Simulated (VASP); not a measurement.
# Si4C (P6_3/mmc) in VASP: notebook

Si4C is run at these levels: PBE; tasks: relaxation of cell and atoms.

Everything below comes from runs of VASP 6.6.1. Logs are shortened: lines on timing, memory, paths and dates and some standing lists are left out, and cuts for length are marked.

## 1. The cell of the first run

It takes space group P6_3/mmc (No. 194, hexagonal). Conventional cell: a = 2.931 Å, b = 2.931 Å, c = 16.926 Å, α = 90.00°, β = 90.00°, γ = 120.00°. Within 2.8 Å of Si (site symmetry 3m) lie 3 C at 2.09 Å and 4 Si at 2.44 to 2.67 Å. Within 3.3 Å of Si (site symmetry 3m) lie 12 Si at 2.53 to 2.93 Å and 1 C at 3.29 Å. C (site symmetry -6m2) has 6 Si at 2.09 Å within 2.8 Å.

## 2. Relaxation of cell and atoms, PBE

Input file INCAR:

```
PREC = Accurate
ENCUT = 600
EDIFF = 1E-7
ISMEAR = 0
SIGMA = 0.1
LREAL = F
LASPH = T
NELM = 80
ALGO = Normal
ISIF = 3
LWAVE = F
LCHARG = F
GGA = PE
IBRION = 2
NSW = 100
EDIFFG = -0.01
```

Input file KPOINTS:

```
regular mesh
0
Gamma
  12 12 4
```

Input file POSCAR:

```
Si4C
1.0
    2.9307391716      0.0000000000      0.0000000000
   -1.4653695858      2.5380945745      0.0000000000
    0.0000000000      0.0000000000     16.9264944325
Si C
8 2
Direct
    0.3333333333      0.6666666667      0.8219789074
    0.3333333333      0.6666666667      0.0556677553
    0.3333333333      0.6666666667      0.4443322447
    0.3333333333      0.6666666667      0.6780210926
    0.6666666667      0.3333333333      0.9443322447
    0.6666666667      0.3333333333      0.1780210926
    0.6666666667      0.3333333333      0.3219789074
    0.6666666667      0.3333333333      0.5556677553
    0.3333333333      0.6666666667      0.2500000000
    0.6666666667      0.3333333333      0.7500000000
```

Potentials or basis: VASP PAW PBE potentials, release 64 (Si, C).

Started as:

```
> cat potpaw_PBE.64/Si/POTCAR potpaw_PBE.64/C/POTCAR > POTCAR
> mpirun -np 1 vasp_std > vasp.out
```

OUTCAR:

```text
PREC = Accurate
   ENCUT = 600
   EDIFF = 1E-7
   ISMEAR = 0
   LREAL = F
   LASPH = T
   NELM = 80
   ISIF = 3
   GGA = PE
   IBRION = 2
   NSW = 100
   EDIFFG = -0.01

 ion  position               nearest neighbor table
   1  0.333  0.667  0.822-  10 2.09  10 2.09  10 2.09   4 2.44   5 2.67   5 2.67   5 2.67
   2  0.333  0.667  0.056-   5 2.53   5 2.53   5 2.53   6 2.67   6 2.67   6 2.67
   3  0.333  0.667  0.444-   8 2.53   8 2.53   8 2.53   7 2.67   7 2.67   7 2.67
   4  0.333  0.667  0.678-  10 2.09  10 2.09  10 2.09   1 2.44   8 2.67   8 2.67   8 2.67
   5  0.667  0.333  0.944-   2 2.53   2 2.53   2 2.53   1 2.67   1 2.67   1 2.67
   6  0.667  0.333  0.178-   9 2.09   9 2.09   9 2.09   7 2.44   2 2.67   2 2.67   2 2.67
   7  0.667  0.333  0.322-   9 2.09   9 2.09   9 2.09   6 2.44   3 2.67   3 2.67   3 2.67
   8  0.667  0.333  0.556-   3 2.53   3 2.53   3 2.53   4 2.67   4 2.67   4 2.67
   9  0.333  0.667  0.250-   6 2.09   7 2.09   6 2.09   7 2.09   6 2.09   7 2.09
  10  0.667  0.333  0.750-   1 2.09   4 2.09   1 2.09   4 2.09   1 2.09   4 2.09

  LATTYP: Found a hexagonal cell.
 ALAT       =     2.9307391716
 C/A-ratio  =     5.7755035305

  Lattice vectors:

 A1 = (   2.9307391716,   0.0000000000,   0.0000000000)
 A2 = (  -1.4653695858,   2.5380945745,   0.0000000000)
 A3 = (   0.0000000000,   0.0000000000,  16.9264944325)

Analysis of symmetry for initial positions (statically):
=====================================================================
 Subroutine PRICEL returns:
 Original cell was already a primitive cell.

 Routine SETGRP: Setting up the symmetry group for a
 hexagonal supercell.

 Subroutine GETGRP returns: Found 24 space group operations
 (whereof 12 operations were pure point group operations)
 out of a pool of 24 trial point group operations.

The static configuration has the point symmetry D_3d.
 The point group associated with its full space group is D_6h.

Analysis of symmetry for dynamics (positions and initial velocities):
=====================================================================
 Subroutine PRICEL returns:
 Original cell was already a primitive cell.

 Routine SETGRP: Setting up the symmetry group for a
 hexagonal supercell.

 Subroutine GETGRP returns: Found 24 space group operations
 (whereof 12 operations were pure point group operations)
 out of a pool of 24 trial point group operations.

The dynamic configuration has the point symmetry D_3d.
 The point group associated with its full space group is D_6h.

 Subroutine INISYM returns: Found 24 space group operations
 (whereof 12 operations are pure point group operations),
 and found     1 'primitive' translations

----------------------------------------------------------------------------------------

                                     Primitive cell

  volume of cell :     125.9076

  direct lattice vectors                    reciprocal lattice vectors
     2.930739172  0.000000000  0.000000000     0.341210849  0.196998175  0.000000000
    -1.465369586  2.538094575  0.000000000     0.000000000  0.393996351  0.000000000
     0.000000000  0.000000000 16.926494433     0.000000000  0.000000000  0.059078978

  length of vectors
     2.930739172  2.930739172 16.926494433     0.393996351  0.393996351  0.059078978

  position of ions in fractional coordinates (direct lattice)
     0.333333333  0.666666667  0.821978907
     0.333333333  0.666666667  0.055667755
     0.333333333  0.666666667  0.444332245
     0.333333333  0.666666667  0.678021093
     0.666666667  0.333333333  0.944332245
     0.666666667  0.333333333  0.178021093
     0.666666667  0.333333333  0.321978907
     0.666666667  0.333333333  0.555667755
     0.333333333  0.666666667  0.250000000
     0.666666667  0.333333333  0.750000000

  ion indices of the primitive-cell ions
   primitive index   ion index
                 1           1
                 2           2
                 3           3
                 4           4
                 5           5
                 6           6
                 7           7
                 8           8
                 9           9
                10          10

----------------------------------------------------------------------------------------

 KPOINTS: regular mesh

Automatic generation of k-mesh.
 Grid dimensions read from file:
 generate k-points for:   12   12    4

 Generating k-lattice:

  Cartesian coordinates                     Fractional coordinates (reciprocal lattice)
     0.028434237  0.016416515  0.000000000     0.083333333 -0.000000000  0.000000000
     0.000000000  0.032833029  0.000000000     0.000000000  0.083333333  0.000000000
     0.000000000  0.000000000  0.014769745     0.000000000  0.000000000  0.250000000

  Length of vectors
     0.032833029  0.032833029  0.014769745

  Shift w.r.t. Gamma in fractional coordinates (k-lattice)
     0.000000000  0.000000000  0.000000000

 Subroutine IBZKPT returns following result:
[... 41 lines left out ...]
   ISYM   =      2    0-nonsym 1-usesym 2-fastsym
   POTIM  = 0.5000    time-step for ionic-motion
   TEBEG  =    0.0;   TEEND  =   0.0 temperature during run
   PSTRESS=    0.0 pullay stress
   NELECT =      40.0000    total number of electrons
   NUPDOWN=      -1.0000    fix difference up-down
   EMIN   =  10.00;   EMAX   =-10.00  energy-range for DOS
   EFERMI =   0.00;   METHOD = LEGACY
   ISMEAR =     0;   SIGMA  =   0.10  broadening in eV -4-tet -1-fermi 0-gaus
   EFERMI_NEDOS =   21; number of points for ismear=-14 and -15
   IALGO  =     38    algorithm
   IMIX   =      4    mixing-type and parameters
     AMIX     =   0.40;   BMIX     =  1.00
     AMIX_MAG =   1.60;   BMIX_MAG =  1.00
  volume/ion in A,a.u.               =      12.59        84.97
  Fermi-wavevector in a.u.,A,eV,Ry     =   1.117063  2.110942 16.977741  1.247829
  Thomas-Fermi vector in A             =   2.253682
   LORBIT       =      0    0 simple, 1 ext, 2 COOP (PROOUT), +10 PAW based schemes
   GGA     = PE    functional components
   LHFCALC =     F    Hartree Fock is set to
   AEXX    =    0.0000 exact exchange contribution
   IVDW    =     0    specifies the selected vdW correction
   LEPSILON=     F    determine dielectric tensor
   LRPA    =     F    only Hartree local field effects (RPA)
 conjugate gradient relaxation of ions
 non-spin polarized calculation
 Gauss-broadening in eV      SIGMA  =   0.10
  energy-cutoff  :      600.00
  volume of cell :      125.91
 maximum number of plane-waves:      4234
 NGX is ok and might be reduce to    24
   NGX = 11   NGY = 11   NGZ = 67

--------------------------------------- Ionic step        1  -------------------------------------------

 number of electron      40.0000002 magnetization

 Free energy of the ion-electron system (eV)
  ---------------------------------------------------
  ext. energy  EPLUGINS =         0.00000000
  ---------------------------------------------------
  free energy    TOTEN  =       -55.20375521 eV

  energy without entropy =      -55.18403277  energy(sigma->0) =      -55.19389399

------------------------ aborting loop because EDIFF is reached ----------------------------------------

  FORCE on cell =-STRESS in cart. coord.  units (eV):
  Direction    XX          YY          ZZ          XY          YZ          ZX
  --------------------------------------------------------------------------------------
  -------------------------------------------------------------------------------------
  Total       -0.3939932     -0.3939932      0.2114453      0.0000000     -0.0000000      0.0000000
  in kB       -5.0135725     -5.0135725      2.6906464      0.0000000     -0.0000000      0.0000000
  external PRESSURE =      -2.4454995 kB  Pullay stress =       0.0000000 kB
[... 113 lines left out ...]
  FREE ENERGIE OF THE ION-ELECTRON SYSTEM (eV)
  ---------------------------------------------------
  free  energy   TOTEN  =       -55.2162163295 eV

  energy  without entropy=      -55.1929042654  energy(sigma->0) =      -55.20456030

[... ionic steps 4 to 27 ...]

--------------------------------------- Ionic step       28  -------------------------------------------

 number of electron      39.9999998 magnetization

------------------------ aborting loop because EDIFF is reached ----------------------------------------

  FORCE on cell =-STRESS in cart. coord.  units (eV):
  Direction    XX          YY          ZZ          XY          YZ          ZX
  --------------------------------------------------------------------------------------
  -------------------------------------------------------------------------------------
  Total        0.0750674      0.0750674      0.0574673      0.0000000      0.0000000      0.0000000
  in kB        0.9509786      0.9509786      0.7280147      0.0000000      0.0000000      0.0000000
  external PRESSURE =       0.8766573 kB  Pullay stress =       0.0000000 kB
[... 73 lines left out ...]
  energy  without entropy=      -55.3599752247  energy(sigma->0) =      -55.36818891

--------------------------------------- Ionic step       30  -------------------------------------------

 number of electron      39.9999998 magnetization

 Free energy of the ion-electron system (eV)
  ---------------------------------------------------
  ext. energy  EPLUGINS =         0.00000000
  ---------------------------------------------------
  free energy    TOTEN  =       -55.37652410 eV

  energy without entropy =      -55.36006689  energy(sigma->0) =      -55.36829549

 E-fermi :  10.1262     XC(G=0): -11.3737

 val. band max:       10.1117786756   @ k =   0.3333   0.1667   0.2500
 cond. band min:      10.1273313379   @ k =   0.2500   0.1667   0.5000
 fundamental gap:      0.0155526623
 Fermi energy:        10.1261842592

 k-point     1 :       0.0000    0.0000    0.0000
  band No.  band energies     occupation
      1      -6.9590      2.00000
      2      -6.9503      2.00000
      3      -3.5604      2.00000
      4      -3.1286      2.00000
      5      -2.4659      2.00000
      6      -1.0574      2.00000
[... 685 lines left out ...]
     25      13.1835      0.00000
     26      13.3359      0.00000

 [... further k-points ...]
[... 5 lines left out ...]
  --------------------------------------------------------------------------------------
  -------------------------------------------------------------------------------------
  Total        0.0749006      0.0749006      0.0761033      0.0000000      0.0000000      0.0000000
  in kB        0.9485226      0.9485226      0.9637525      0.0000000      0.0000000      0.0000000
  external PRESSURE =       0.9535992 kB  Pullay stress =       0.0000000 kB
[... 25 lines left out ...]
  FREE ENERGIE OF THE ION-ELECTRON SYSTEM (eV)
  ---------------------------------------------------
  free  energy   TOTEN  =       -55.3765240965 eV

  energy  without entropy=      -55.3600668865  energy(sigma->0) =      -55.36829549

 reached required accuracy - stopping structural energy minimisation
```

Run time: 83 min. Hardware: 1 thread of Intel Xeon Platinum 8488C (Sapphire Rapids), shared host; peak memory 0.39 GiB.

What came out:

- Free energy: -55.3765 eV
- Relaxed volume: 12.65 Å³/atom
- Relaxed cell: a = 2.856 Å, b = 2.856 Å, c = 17.905 Å, α = 90.00°, β = 90.00°, γ = 120.00°
- Space group after relaxing (to 0.05 Å): P6_3/mmc (No. 194)
- Energy gained by relaxing: 17.3 meV/atom
- Ionic steps: 30
- Pressure after relaxing: 0.1 GPa
- Largest force after relaxing: 0.009 eV/Å

Forces in eV/Å, atoms in the order of the input:
```
Si   0.000  0.000 -0.007
Si   0.000  0.000 -0.009
Si   0.000  0.000  0.009
Si   0.000  0.000  0.007
Si   0.000  0.000  0.009
Si   0.000  0.000  0.007
Si   0.000  0.000 -0.007
Si   0.000  0.000 -0.009
C    0.000  0.000  0.000
C    0.000  0.000  0.000
```

Step by step:
| step | energy change (eV) | largest force (eV/Å) | pressure (GPa) | volume (Å³) |
| --- | --- | --- | --- | --- |
| 1 | 0.0000 | 0.1053 | -0.24 | 125.91 |
| 2 | -0.0042 | 0.0777 | 0.06 | 125.56 |
| 3 | -0.0125 | 0.0252 | 1.10 | 124.51 |
| 4 | -0.0114 | 0.2295 | 3.50 | 122.40 |
| 5 | -0.0177 | 0.0812 | 1.91 | 123.75 |
| 6 | -0.0169 | 0.1642 | 2.84 | 122.94 |
| 7 | -0.0184 | 0.1149 | 2.27 | 123.42 |
| 8 | -0.0189 | 0.1141 | 2.29 | 123.40 |
| 9 | -0.0202 | 0.1120 | 2.35 | 123.34 |
| 10 | -0.0227 | 0.1357 | 2.48 | 123.22 |
| 11 | -0.0270 | 0.1895 | 2.76 | 122.99 |
| 12 | -0.0323 | 0.2877 | 3.32 | 122.52 |
| 13 | -0.0401 | 0.2982 | 3.17 | 122.63 |
| 14 | -0.0608 | 0.3252 | 2.74 | 122.96 |
| 15 | -0.0928 | 0.3699 | 1.96 | 123.61 |
| 16 | -0.0850 | 0.6269 | 0.51 | 124.86 |
| 17 | -0.1054 | 0.4457 | 1.37 | 124.11 |
| 18 | -0.1057 | 0.4751 | 1.23 | 124.23 |
| 19 | -0.1192 | 0.3865 | 0.97 | 124.64 |
| 20 | -0.1426 | 0.3171 | 0.27 | 125.87 |
| 21 | -0.1451 | 0.2941 | 0.00 | 126.41 |
| 22 | -0.1516 | 0.2678 | 0.09 | 126.38 |
| 23 | -0.1625 | 0.1837 | 0.36 | 126.31 |
| 24 | -0.1630 | 0.2263 | 0.45 | 126.29 |
| 25 | -0.1679 | 0.1283 | 0.25 | 126.42 |
| 26 | -0.1713 | 0.0473 | -0.12 | 126.65 |
| 27 | -0.1719 | 0.0428 | -0.06 | 126.60 |
| 28 | -0.1726 | 0.0313 | 0.09 | 126.47 |
| 29 | -0.1726 | 0.0294 | 0.11 | 126.45 |
| 30 | -0.1728 | 0.0094 | 0.10 | 126.52 |

Final structure:
```yaml
crystal:
  lattice:
    - [2.85642, 0.00000, 0.00000]
    - [-1.42821, 2.47374, 0.00000]
    - [0.00000, 0.00000, 17.90492]
  atoms:
    - { symbol: Si, position: [0.33333, 0.66667, 0.81758] }
    - { symbol: Si, position: [0.33333, 0.66667, 0.05764] }
    - { symbol: Si, position: [0.33333, 0.66667, 0.44236] }
    - { symbol: Si, position: [0.33333, 0.66667, 0.68242] }
    - { symbol: Si, position: [0.66667, 0.33333, 0.94236] }
    - { symbol: Si, position: [0.66667, 0.33333, 0.18242] }
    - { symbol: Si, position: [0.66667, 0.33333, 0.31758] }
    - { symbol: Si, position: [0.66667, 0.33333, 0.55764] }
    - { symbol: C, position: [0.33333, 0.66667, 0.25000] }
    - { symbol: C, position: [0.66667, 0.33333, 0.75000] }
```

Levels at points of the mesh, in eV from the Fermi level:
| k point | band 16 | band 17 | band 18 | band 19 | band 20 | band 21 | band 22 | band 23 | band 24 | band 25 |
| --- | --- | --- | --- | --- | --- | --- | --- | --- | --- | --- |
| (0.00, 0.00, 0.00) | -0.53 | 0.71 | 3.77 | 5.45 | 5.48 | 6.21 | 6.69 | 6.69 | 6.74 | 6.84 |
| (0.50, 0.00, 0.00) | -3.20 | -3.06 | -2.91 | -2.28 | -1.62 | -0.02 | 1.12 | 1.36 | 2.07 | 2.46 |
| (0.00, 0.00, 0.50) | -0.85 | 2.39 | 2.39 | 5.47 | 5.47 | 6.70 | 6.70 | 6.70 | 6.70 | 6.99 |
| (0.50, 0.00, 0.50) | -3.29 | -3.20 | -3.20 | -1.60 | -1.60 | 0.05 | 0.05 | 2.43 | 2.43 | 2.55 |

Caveat: the bands computed are all filled at some k points, so no gap is given.

## 3. Relaxation of cell and atoms, PBE

This run uses another cell than the first one, of 12.67 Å³/atom, 1.006 times its volume.

Input file INCAR:

```
SYSTEM = Si4C
  PREC = Accurate
  ENCUT = 600
  EDIFF = 1E-6
  ISMEAR = 0
  SIGMA = 0.1
  LREAL = .False.
  LASPH = .True.
  NELM = 60
  ALGO = Normal
  ISIF = 3
  LWAVE = .False.
  LCHARG = .False.
  GGA = PE
  IBRION = 2
  NSW = 100
  EDIFFG = -0.01
```

Input file KPOINTS:

```
Automatic mesh
0
Gamma
  18 18 2
  0 0 0
```

Input file POSCAR:

```
Si4C
1.0
    2.8569549245      0.0000000000      0.0000000000
   -1.4284774622      2.4741955421      0.0000000000
    0.0000000000      0.0000000000     17.9189834971
Si C
8 2
Direct
    0.3333333333      0.6666666667      0.8175775479
    0.3333333333      0.6666666667      0.0575963734
    0.3333333333      0.6666666667      0.4424036266
    0.3333333333      0.6666666667      0.6824224521
    0.6666666667      0.3333333333      0.9424036266
    0.6666666667      0.3333333333      0.1824224521
    0.6666666667      0.3333333333      0.3175775479
    0.6666666667      0.3333333333      0.5575963734
    0.3333333333      0.6666666667      0.2500000000
    0.6666666667      0.3333333333      0.7500000000
```

Potentials or basis: VASP PAW PBE potentials, release 64 (Si, C).

Started as:

```
> cat potpaw_PBE.64/Si/POTCAR potpaw_PBE.64/C/POTCAR > POTCAR
> mpirun -np 1 vasp_std > vasp.out
```

Run time: 16 min. Hardware: 1 thread of Intel Xeon Platinum 8488C (Sapphire Rapids), shared host; peak memory 0.43 GiB.

Results (log left out):

```yaml
Free_energy: -55.3090 eV
Relaxed_volume: 12.65 Å³/atom
Relaxed_cell: a = 2.850 Å, b = 2.850 Å, c = 17.976 Å, α = 90.00°, β = 90.00°, γ = 120.00°
Space_group_after_relaxing_to_0.05_Å: P6_3/mmc (No. 194)
Energy_gained_by_relaxing: 0.3 meV/atom
Ionic_steps: 5
Pressure_after_relaxing: 0.1 GPa
Largest_force_after_relaxing: 0.005 eV/Å
```

Forces in eV/Å, atoms in the order of the input:
```
Si   0.000  0.000  0.001
Si   0.000  0.000 -0.005
Si   0.000  0.000  0.005
Si   0.000  0.000 -0.001
Si   0.000  0.000  0.005
Si   0.000  0.000 -0.001
Si   0.000  0.000  0.001
Si   0.000  0.000 -0.005
C    0.000  0.000  0.000
C    0.000  0.000  0.000
```

The path:
```tsv
step	energy change (eV)	largest force (eV/Å)	pressure (GPa)	volume (Å³)
1	0.0000	0.0813	-0.07	126.66
2	-0.0016	0.0585	0.03	126.56
3	-0.0028	0.0632	0.23	126.38
4	-0.0032	0.0212	-0.01	126.51
5	-0.0033	0.0049	0.06	126.48
```

Final structure:
```cif
data_structure
_symmetry_space_group_name_H-M 'P 1'
_symmetry_Int_Tables_number 1
_cell_length_a 2.8503
_cell_length_b 2.8503
_cell_length_c 17.9762
_cell_angle_alpha 90.000
_cell_angle_beta 90.000
_cell_angle_gamma 120.000
_cell_volume 126.48
loop_
_atom_site_label
_atom_site_type_symbol
_atom_site_fract_x
_atom_site_fract_y
_atom_site_fract_z
_atom_site_occupancy
Si1 Si 0.33333 0.66667 0.81728 1
Si2 Si 0.33333 0.66667 0.05835 1
Si3 Si 0.33333 0.66667 0.44165 1
Si4 Si 0.33333 0.66667 0.68272 1
Si5 Si 0.66667 0.33333 0.94165 1
Si6 Si 0.66667 0.33333 0.18272 1
Si7 Si 0.66667 0.33333 0.31728 1
Si8 Si 0.66667 0.33333 0.55835 1
C1 C 0.33333 0.66667 0.25000 1
C2 C 0.66667 0.33333 0.75000 1
```

Levels at points of the mesh, in eV from the Fermi level:
| k point | band 16 | band 17 | band 18 | band 19 | band 20 | band 21 | band 22 | band 23 | band 24 | band 25 |
| --- | --- | --- | --- | --- | --- | --- | --- | --- | --- | --- |
| (0.00, 0.00, 0.00) | -0.70 | 0.55 | 3.63 | 5.49 | 5.52 | 5.98 | 6.72 | 6.72 | 6.80 | 6.80 |
| (0.50, 0.00, 0.00) | -3.24 | -3.14 | -2.97 | -2.38 | -1.68 | -0.12 | 1.01 | 1.23 | 1.95 | 2.49 |
| (0.00, 0.00, 0.50) | -0.88 | 2.22 | 2.22 | 5.51 | 5.51 | 6.74 | 6.74 | 6.74 | 6.74 | 7.02 |
| (0.50, 0.00, 0.50) | -3.36 | -3.24 | -3.24 | -1.67 | -1.67 | -0.06 | -0.06 | 2.30 | 2.30 | 2.45 |

Caveat: the bands computed are all filled at some k points, so no gap is given.

Refining the calculation:

The output of one of the VASP runs behind these results (Si4C, PBE, 18×18×2 mesh) holds a warning:

```
Your highest band is occupied at some k-points! Unless you are
performing a calculation for an insulator or semiconductor, without
unoccupied bands, you have included TOO FEW BANDS!! Please increase
the parameter NBANDS in file INCAR to ensure that the highest band
is unoccupied at all k-points. It is always recommended to include
a few unoccupied bands to accelerate the convergence of
molecular-dynamics runs (even for insulators or semiconductors),
since the presence of unoccupied bands improves wavefunction
prediction and helps to suppress 'band-crossings'.
```

With 26 bands the highest one wasn't always empty. A run without an empty band can't tell whether further states should be occupied, and if they should, its results are off.

So the calculation was run again with this line in the INCAR, and nothing else changed:

```
NBANDS = 37
```

The warning no longer appears.

|  | first run | second run |
| --- | --- | --- |
| energy per atom, σ → 0 (eV) | -5.5303 | -5.5303 |
| relaxed volume per atom (Å³) | 12.65 | 12.65 |
| relaxed length of the first cell vector (Å) | 2.850 | 2.850 |
| relaxed length of the third cell vector (Å) | 17.976 | 17.977 |

Here the values hardly move, which could only be known by checking.

Both runs used VASP 6.6.1, the later one in a build with local bug fixes. The second took 11 min on one core of an Intel Xeon 6975P-C, on a shared host.
